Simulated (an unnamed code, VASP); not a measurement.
Two plane-wave programs on Eu3Si

```
Eu Si
1.0
     4.83791    0.00000    0.00000
     0.00000    4.83791    0.00000
     0.00000    0.00000    4.83791
Eu Si
3 1
Direct
  0.00000 0.50000 0.50000
  0.50000 0.50000 0.00000
  0.50000 0.00000 0.50000
  0.00000 0.00000 0.00000
```

Alike in both runs: task single point; functional PBEsol; k mesh 8 × 8 × 8; occupations gaussian, width 0.05 eV; collinear spin.

```csv
,VASP,unnamed code
version,VASP 6.6.1,unnamed code
potentials or method,"VASP PAW PBE potentials, release 64 (Eu, Si), cutoff 520 eV","scalar-relativistic, plane waves, PAW"
valence electrons in the cell,55,55
```

|  | VASP | unnamed code | unnamed code less VASP |
| --- | --- | --- | --- |
| gap on the k mesh at the Fermi level (eV) | none | none | - |
| pressure (GPa) | -2.8 | -2.5 | +0.24 |
| net moment per atom (μB) | 5.41 | 5.42 | +0.003 |
| size of the moment on the site where the two differ most (μB) | 6.69 | 6.99 | +0.301 |

VASP's potentials were made for PBE, not for PBEsol. Site moments also hang on the region over which each program counts them. A gap of «none» marks a metal or a gap that the smearing closes.

Spin-orbit coupling is off throughout. Noted on VASP's run: too few bands were computed for a metal, which may touch its energy and stress.

Time and hardware:

- unnamed code: 13 s of wall time on 2 threads of an Arm Neoverse V2, started by `dft run input.yaml --threads 2 --pin off --max-ram 2662MiB --backend cpu --events-out ev --progress --plain --runs-dir out`.

Each run was timed once on a host shared with other jobs, which can slow it. A run may also have computed things that aren't shown. The unnamed code was a development build.

Checking the settings:

The output of the VASP run above holds a warning:

```
Your highest band is occupied at some k-points! Unless you are
performing a calculation for an insulator or semiconductor, without
unoccupied bands, you have included TOO FEW BANDS!! Please increase
the parameter NBANDS in file INCAR to ensure that the highest band
is unoccupied at all k-points. It is always recommended to include
a few unoccupied bands to accelerate the convergence of
molecular-dynamics runs (even for insulators or semiconductors),
since the presence of unoccupied bands improves wavefunction
prediction and helps to suppress 'band-crossings'.
```

With 40 bands the highest one wasn't always empty. A run without an empty band can't tell whether further states should be occupied, and if they should, its results are off.

So the calculation was run again with this line in the INCAR, all else as before:

```
NBANDS = 56
```

The warning no longer appears.

|  | first run | second run |
| --- | --- | --- |
| pressure (GPa) | -2.79 | -2.81 |
| size of the cell's net moment (μB) | 21.66 | 21.66 |

Here the values hardly move, which could only be known by checking.

Both runs used VASP 6.6.1, the later one in a build with local bug fixes.
